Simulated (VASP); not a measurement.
# Band gap of CaO at several levels of theory, part 2 of 2

How does the band gap of CaO depend on the functional? The starting structure is a measured crystal structure from the Crystallography Open Database. Cell and atoms stay as given. Meshes and data sets differ where the inputs say so.

VASP 6.6.1.

Results so far: LDA 3.463 eV; PBE 3.638 eV; r2SCAN 4.190 eV; TB-mBJ 5.256 eV.

## (6) Bands with HSE06

Level of this step: HSE06; plane waves and PAW (Ca_sv, O) (VASP).

HSE06 mixes in a quarter of exact exchange at short range, at far higher cost; in semiconductors this cures much of the gap error, while metals seldom gain. This run uses a 5×5×5 mesh. Its starting orbitals come from a semilocal run on the same mesh, not shown.

INCAR reads:

```
SYSTEM = CaO
PREC = Accurate
ENCUT = 460
EDIFF = 1E-06
NELM = 100
ISMEAR = 0
SIGMA = 0.03
LREAL = .FALSE.
ALGO = Normal
LHFCALC = .TRUE.
AEXX = 0.25
GGA = PE
HFSCREEN = 0.2
LASPH = .TRUE.
NBANDS = 14
PRECFOCK = Fast
LORBIT = 11
LWAVE = .FALSE.
LCHARG = .FALSE.
KPAR = 4
```

POSCAR reads:

```
CaO
1.0
    0.0000000000      2.4087000000      2.4087000000
    2.4087000000      0.0000000000      2.4087000000
    2.4087000000      2.4087000000      0.0000000000
Ca O
1 1
Direct
    0.0000000000      0.0000000000      0.0000000000
    0.5000000000      0.5000000000      0.5000000000
```

KPOINTS reads:

```
Automatic mesh
0
Gamma
5 5 5
0 0 0
```

KPOINTS_OPT reads:

```
Line mode
10
Line-mode
Reciprocal
  0.00000000   0.00000000   0.00000000 GAMMA
  0.50000000   0.00000000   0.50000000 X

  0.50000000   0.00000000   0.50000000 X
  0.50000000   0.25000000   0.75000000 W

  0.50000000   0.25000000   0.75000000 W
  0.37500000   0.37500000   0.75000000 K

  0.37500000   0.37500000   0.75000000 K
  0.00000000   0.00000000   0.00000000 GAMMA

  0.00000000   0.00000000   0.00000000 GAMMA
  0.50000000   0.50000000   0.50000000 L

  0.50000000   0.50000000   0.50000000 L
  0.62500000   0.25000000   0.62500000 U

  0.62500000   0.25000000   0.62500000 U
  0.50000000   0.25000000   0.75000000 W

  0.50000000   0.25000000   0.75000000 W
  0.50000000   0.50000000   0.50000000 L

  0.50000000   0.50000000   0.50000000 L
  0.37500000   0.37500000   0.75000000 K

  0.62500000   0.25000000   0.62500000 U
  0.50000000   0.00000000   0.50000000 X
```

PAW data sets: Ca_sv and O (PBE family, release 64).

The run is started by

```bash
mpirun -np 4 vasp_std
```

Numbers of over 12 decimals in the logs are rounded to 6 here.

Log:

```text
[banner, memory and clock lines left out]
running    4 mpi-ranks, on    1 nodes
[...]
LDA part: xc-table for (Slater+PW92), standard interpolation
 found WAVECAR, reading the header
 POSCAR, INCAR and KPOINTS ok, starting setup
[...]
reading WAVECAR
 the WAVECAR file was read successfully
 initial charge from wavefunction
 entering main loop
       N       E                     dE             d eps       ncg     rms          rms(c)
DAV:   1    -0.149383240347E+02   -0.14938E+02   -0.50274E-01   296   0.885E+00    0.118E+00
DAV:   2    -0.149017513036E+02    0.36573E-01   -0.93541E-02   304   0.350E+00    0.422E-01
DAV:   3    -0.149044304679E+02   -0.26792E-02   -0.20718E-02   312   0.113E+00    0.402E-01
DAV:   4    -0.149031072681E+02    0.13232E-02   -0.21175E-03   306   0.537E-01    0.191E-01
[...]
DAV:   8    -0.149027493506E+02    0.53366E-05   -0.53687E-06   328   0.256E-02    0.188E-02
DAV:   9    -0.149027476867E+02    0.16639E-05   -0.24628E-06   280   0.162E-02    0.101E-02
DAV:  10    -0.149027475028E+02    0.18391E-06   -0.51494E-07   140   0.808E-03
   1 F= -.14902748E+02 E0= -.14902748E+02  d E =-.120285E-14
 Start KPOINTS_OPT (optional k-point list driver)
k-point batch [1-10\100]
       N       E                     dE             ncg
DAV:   1    -0.713330852846E+03   -0.35239E+04      280
DAV:   2    -0.206924777655E+04   -0.13559E+04      340
DAV:   3    -0.215499545466E+04   -0.85748E+02      316
DAV:   4    -0.215750424261E+04   -0.25088E+01      406
DAV:   5    -0.215754964682E+04   -0.45404E-01      348
DAV:   6    -0.215755047989E+04   -0.83307E-03      394
DAV:   7    -0.215755050536E+04   -0.25472E-04      326
DAV:   8    -0.215755050576E+04   -0.40011E-06      194
[...]
k-point batch [91-100\100]
       N       E                     dE             ncg
DAV:   1    -0.820669035075E+03   -0.72288E+04      280
DAV:   2    -0.211187815210E+04   -0.12912E+04      316
DAV:   3    -0.218327384901E+04   -0.71396E+02      376
DAV:   4    -0.218603055124E+04   -0.27567E+01      436
DAV:   5    -0.218610186309E+04   -0.71312E-01      402
DAV:   6    -0.218610424831E+04   -0.23852E-02      490
DAV:   7    -0.218610436055E+04   -0.11225E-03      404
DAV:   8    -0.218610436215E+04   -0.15950E-05      368
DAV:   9    -0.218610436224E+04   -0.93068E-07      284
```

It took 3.2 min on 4 MPI ranks of Intel Xeon 6975P-C (Granite Rapids), shared host; peak memory 1 GiB; 13 min of CPU time.

Parts of OUTCAR (step 6):

```text
 POSITION                                       TOTAL-FORCE (eV/Angst)
 -----------------------------------------------------------------------------------
      0.00000      0.00000      0.00000         0.000000     -0.000000     -0.000000
      2.40870      2.40870      2.40870        -0.000000      0.000000      0.000000
 -----------------------------------------------------------------------------------
    total drift:                                0.000000      0.000000      0.000000

  FREE ENERGIE OF THE ION-ELECTRON SYSTEM (eV)
  ---------------------------------------------------
  free  energy   TOTEN  =       -14.9027475028 eV

  energy  without entropy=      -14.9027475028  energy(sigma->0) =      -14.90274750

[... 1 part as in an earlier step ...]

[... 2 further parts left out ...]
[key lines of the parts left out:]
E-fermi :   1.3938
```

HSE06 gives a least gap of 5.321 eV, and a least direct gap of 5.746 eV. The least gap is +1.858 eV from that of LDA, on another mesh, which alone can move a gap by some hundredths of an eV.

## (7) Bands with PBE0

PBE0 keeps a quarter of exact exchange at all ranges; it tends to overshoot small gaps. This run uses a 5×5×5 mesh. It starts from the orbitals of an earlier run, not shown.

Edit INCAR of step 6 so:

```diff
@@ -12,3 +12,2 @@
 GGA = PE
-HFSCREEN = 0.2
 LASPH = .TRUE.
@@ -16,2 +15,3 @@
 PRECFOCK = Fast
+HFRCUT = -1
 LORBIT = 11
```

POSCAR is that of step 6.

KPOINTS is that of step 6.

KPOINTS_OPT is that of step 6.

The run is started by

```bash
mpirun -np 4 vasp_std
```

Log:

```text
[banner, memory and clock lines left out]
running    4 mpi-ranks, on    1 nodes
[...]
LDA part: xc-table for (Slater+PW92), standard interpolation
 found WAVECAR, reading the header
 POSCAR, INCAR and KPOINTS ok, starting setup
[...]
HFRCUT set to (new)   9.413111
 reading WAVECAR
 the WAVECAR file was read successfully
 initial charge from wavefunction
 entering main loop
       N       E                     dE             d eps       ncg     rms          rms(c)
DAV:   1    -0.154835237869E+02   -0.15484E+02   -0.47477E-01   296   0.880E+00    0.113E+00
DAV:   2    -0.154551028338E+02    0.28421E-01   -0.87478E-02   304   0.334E+00    0.436E-01
DAV:   3    -0.154559243389E+02   -0.82151E-03   -0.23903E-02   304   0.125E+00    0.390E-01
DAV:   4    -0.154552841449E+02    0.64019E-03   -0.19604E-03   344   0.500E-01    0.215E-01
[...]
DAV:   8    -0.154547823479E+02    0.39847E-05   -0.71581E-06   348   0.272E-02    0.194E-02
DAV:   9    -0.154547805607E+02    0.17871E-05   -0.22798E-06   256   0.161E-02    0.105E-02
DAV:  10    -0.154547803809E+02    0.17981E-06   -0.85233E-07   140   0.943E-03
   1 F= -.15454780E+02 E0= -.15454780E+02  d E =-.984480E-35
 Start KPOINTS_OPT (optional k-point list driver)
k-point batch [1-10\100]
       N       E                     dE             ncg
DAV:   1    -0.750895092582E+03   -0.35615E+04      280
DAV:   2    -0.213270769204E+04   -0.13818E+04      340
DAV:   3    -0.221916583522E+04   -0.86458E+02      316
DAV:   4    -0.222163116209E+04   -0.24653E+01      400
DAV:   5    -0.222167648499E+04   -0.45323E-01      348
DAV:   6    -0.222167730947E+04   -0.82448E-03      386
DAV:   7    -0.222167733411E+04   -0.24634E-04      322
DAV:   8    -0.222167733450E+04   -0.39632E-06      206
[...]
k-point batch [91-100\100]
       N       E                     dE             ncg
DAV:   1    -0.862282471304E+03   -0.72704E+04      280
DAV:   2    -0.217643834758E+04   -0.13142E+04      310
DAV:   3    -0.224786442746E+04   -0.71426E+02      382
DAV:   4    -0.225061280146E+04   -0.27484E+01      430
DAV:   5    -0.225068486606E+04   -0.72065E-01      402
DAV:   6    -0.225068721087E+04   -0.23448E-02      490
DAV:   7    -0.225068731832E+04   -0.10745E-03      412
DAV:   8    -0.225068731956E+04   -0.12472E-05      344
DAV:   9    -0.225068731966E+04   -0.93986E-07      284
```

Wall time 2.9 min (4 MPI ranks); peak memory 0.65 GiB; 11 min of CPU time.

Parts of OUTCAR (step 7):

```text
 POSITION                                       TOTAL-FORCE (eV/Angst)
 -----------------------------------------------------------------------------------
      0.00000      0.00000      0.00000         0.000000      0.000000      0.000000
      2.40870      2.40870      2.40870         0.000000      0.000000      0.000000
 -----------------------------------------------------------------------------------
    total drift:                                0.000000      0.000000      0.000000

  FREE ENERGIE OF THE ION-ELECTRON SYSTEM (eV)
  ---------------------------------------------------
  free  energy   TOTEN  =       -15.4547803809 eV

  energy  without entropy=      -15.4547803809  energy(sigma->0) =      -15.45478038

[... 2 parts as in an earlier step ...]

[... 1 further part left out ...]
[key lines of the parts left out:]
E-fermi :   1.1169
```

PBE0 gives a least gap of 6.040 eV, and a least direct gap of 6.472 eV. The least gap is +2.577 eV from that of LDA, on another mesh, which alone can move a gap by some hundredths of an eV.

## (8) Bands with r2SCAN-EpsX

Here the share of exact exchange is set to the inverse of the computed dielectric constant, since screening weakens exchange. This run uses a 5×5×5 mesh. It starts from the orbitals of an earlier run, not shown.

Edit INCAR of step 7 so:

```diff
@@ -10,4 +10,4 @@
 LHFCALC = .TRUE.
-AEXX = 0.25
-GGA = PE
+AEXX = 0.26
+METAGGA = R2SCAN
 LASPH = .TRUE.
```

POSCAR is that of step 7.

KPOINTS is that of step 7.

KPOINTS_OPT is that of step 7.

The run is started by

```bash
mpirun -np 4 vasp_std
```

Log:

```text
[banner, memory and clock lines left out]
running    4 mpi-ranks, on    1 nodes
[...]
[... a notice as in an earlier step ...]

 LDA part: xc-table for (None), standard interpolation
 found WAVECAR, reading the header
 POSCAR, INCAR and KPOINTS ok, starting setup
[...]
HFRCUT set to (new)   9.413111
 reading WAVECAR
 the WAVECAR file was read successfully
 initial charge from wavefunction
 entering main loop
       N       E                     dE             d eps       ncg     rms          rms(c)
DAV:   1    -0.205583187174E+02   -0.20558E+02   -0.75684E-01   296   0.111E+01    0.137E+00
DAV:   2    -0.205178015817E+02    0.40517E-01   -0.12714E-01   304   0.423E+00    0.557E-01
DAV:   3    -0.205161258936E+02    0.16757E-02   -0.39134E-02   310   0.178E+00    0.459E-01
DAV:   4    -0.205162349494E+02   -0.10906E-03   -0.27360E-03   330   0.539E-01    0.288E-01
[...]
DAV:   8    -0.205152819602E+02    0.96873E-05   -0.13588E-05   318   0.376E-02    0.242E-02
DAV:   9    -0.205152793794E+02    0.25809E-05   -0.32546E-06   280   0.201E-02    0.141E-02
DAV:  10    -0.205152786760E+02    0.70334E-06   -0.16566E-06   268   0.134E-02
   1 F= -.20515279E+02 E0= -.20515279E+02  d E =-.986127E-39
 Start KPOINTS_OPT (optional k-point list driver)
k-point batch [1-10\100]
       N       E                     dE             ncg
DAV:   1    -0.806218051699E+03   -0.36168E+04      280
DAV:   2    -0.223115873152E+04   -0.14249E+04      340
DAV:   3    -0.231963980348E+04   -0.88481E+02      324
DAV:   4    -0.232198670874E+04   -0.23469E+01      398
DAV:   5    -0.232203107817E+04   -0.44369E-01      356
DAV:   6    -0.232203192883E+04   -0.85066E-03      390
DAV:   7    -0.232203195439E+04   -0.25556E-04      340
DAV:   8    -0.232203195482E+04   -0.42604E-06      200
[...]
k-point batch [91-100\100]
       N       E                     dE             ncg
DAV:   1    -0.921535206972E+03   -0.73297E+04      280
DAV:   2    -0.227542483601E+04   -0.13539E+04      310
DAV:   3    -0.234819842409E+04   -0.72774E+02      382
DAV:   4    -0.235098535422E+04   -0.27869E+01      424
DAV:   5    -0.235105993326E+04   -0.74579E-01      402
DAV:   6    -0.235106239648E+04   -0.24632E-02      484
DAV:   7    -0.235106250897E+04   -0.11249E-03      424
DAV:   8    -0.235106251024E+04   -0.12707E-05      332
DAV:   9    -0.235106251034E+04   -0.97177E-07      296
```

The job ended after 2.9 min (4 MPI ranks; peak memory 0.65 GiB; 11 min of CPU time).

From OUTCAR (step 8):

```text
 POSITION                                       TOTAL-FORCE (eV/Angst)
 -----------------------------------------------------------------------------------
      0.00000      0.00000      0.00000        -0.000000     -0.000000     -0.000000
      2.40870      2.40870      2.40870         0.000000      0.000000      0.000000
 -----------------------------------------------------------------------------------
    total drift:                                0.000000     -0.000000      0.000000

  FREE ENERGIE OF THE ION-ELECTRON SYSTEM (eV)
  ---------------------------------------------------
  free  energy   TOTEN  =       -20.5152786760 eV

  energy  without entropy=      -20.5152786760  energy(sigma->0) =      -20.51527868

[... 2 parts as in an earlier step ...]

[... 1 further part left out ...]
[key lines of the parts left out:]
E-fermi :   0.8383
```

r2SCAN-EpsX gives a least gap of 6.505 eV, and a least direct gap of 6.936 eV. The least gap is +3.042 eV from that of LDA, on another mesh, which alone can move a gap by some hundredths of an eV.

## (9) Comparison

```
      level  gap (eV)  least direct gap (eV)   mesh  core minutes
        LDA     3.463                  3.841  8×8×8         0.253
        PBE     3.638                  4.014  8×8×8         0.293
     r2SCAN      4.19                  4.566  8×8×8         0.853
     TB-mBJ     5.256                  5.563  8×8×8          1.05
      HSE06     5.321                  5.746  5×5×5          12.9
       PBE0      6.04                  6.472  5×5×5          11.4
r2SCAN-EpsX     6.505                  6.936  5×5×5          11.5
```

Core minutes are wall time times ranks of the run shown, on a shared host.

## (10) Outcome

```yaml
gap_lda: 3.463 eV
gap_pbe: 3.638 eV
gap_r2scan: 4.190 eV
gap_tb_mbj: 5.256 eV
gap_hse06: 5.321 eV
gap_pbe0: 6.040 eV
gap_r2scan_epsx: 6.505 eV
```

**Reading.** Without spin-orbit coupling the gap of CaO runs from 3.463 eV (LDA) to 6.505 eV (r2SCAN-EpsX). HSE06 gives +1.68 eV from PBE, on another mesh, which alone can move a gap by some hundredths of an eV. TB-mBJ lies -0.06 eV from HSE06, on another mesh, which alone can move a gap by some hundredths of an eV. These are gaps between Kohn-Sham or generalised Kohn-Sham levels of a static lattice, without excitons or temperature. Further runs on this material are not shown.

## Going back to the frequency grid

The input and log of the run discussed here aren't shown above.

VASP gave no warning about it, but the frequency grid of the run of G0W0 on LDA for CaO with 64 bands and a gap of 6.044 eV is coarse. NOMEGA = 40 has to cover frequencies up to 330 eV, and near 10 eV its points are 1.42 eV apart. A coarse grid also brings a wide broadening, because the default CSHIFT goes as OMEGAMAX/NOMEGA, and that shifts the quasiparticle levels.

The rerun takes more frequencies, sets the end of the grid's dense part (OMEGAMAX), and fixes CSHIFT so that grid and broadening can be tested one at a time. After a fresh ground state and empty bands, the GW step runs with these changes:

```diff
-NOMEGA = 40
+NOMEGA = 384
+MAXMEM = 1400
+OMEGAMAX = 30
+CSHIFT = 0.2
```

MAXMEM only caps each rank's memory. Started by `mpirun -np 4 vasp_std`, it gives these band edges in OUTCAR:

```text
 k-point   1 :       0.0000    0.0000    0.0000
  band No.  KS-energies  QP-energies   sigma(KS)   V_xc(KS)     V^pw_x(r,r')   Z            occupation Imag(sigma)
    ...
      8       4.1621       3.6131     -19.9645     -19.2341     -24.3285       0.7516       2.0000       0.0497
    ...
 k-point   8 :       0.4000    0.4000    0.0000
  band No.  KS-energies  QP-energies   sigma(KS)   V_xc(KS)     V^pw_x(r,r')   Z            occupation Imag(sigma)
    ...
      9       7.8240       9.6047      -9.6561     -11.8160      -5.6190       0.8245       0.0000      -0.0359
```

One finer run alone wouldn't show convergence, so it is part of a series:

| run | NOMEGA | OMEGAMAX (eV) | CSHIFT (eV) | spacing near 10 eV (eV) | gap (eV) | wall time |
| --- | --- | --- | --- | --- | --- | --- |
| first run | 40 | default | default | 1.42 | 6.044 | 11 s |
| the same again | 40 | default | default | 1.42 | 6.044 | 27 s |
| test | 192 | 30 | 0.4 | 0.31 | 6.002 | 28 s |
| test | 192 | 30 | 0.2 | 0.31 | 5.987 | 29 s |
| rerun | 384 | 30 | 0.2 | 0.15 | 5.992 | 34 s |

Doubling the grid from 192 to 384 points moves the gap by 5 meV. Halving the broadening from 0.4 to 0.2 eV moves it by 15 meV. That leaves about 0.02 eV of doubt from the frequency integration. The first run was on 4 MPI ranks of Intel Xeon 6975P-C (Granite Rapids), shared host. The new runs used another build of VASP 6.6.1, on 4 MPI ranks of AMD EPYC (Zen 4) in a virtual machine, shared host.

The quasiparticle gap on this mesh is 5.99 eV, not 6.04 eV: the first grid put it 0.05 eV too high. Anything else that rests on VASP's first quasiparticle levels still carries the first grid's error. The reruns keep the bands, response cutoff and k mesh of the first, so they say nothing about convergence in those.

[Lines on the potential files, build, host, timing and source positions are cut from VASP's logs without a mark.]

[Logs are printed without paths, hosts, clocks, repeated set-up lines and the standing remarks that a program may print on its own settings, such as how far it seeks lower states.]

[Hosts, paths, dates, database ids (printed as entryN), source tags and the programs' standing remarks are cut or masked in the printed files.]
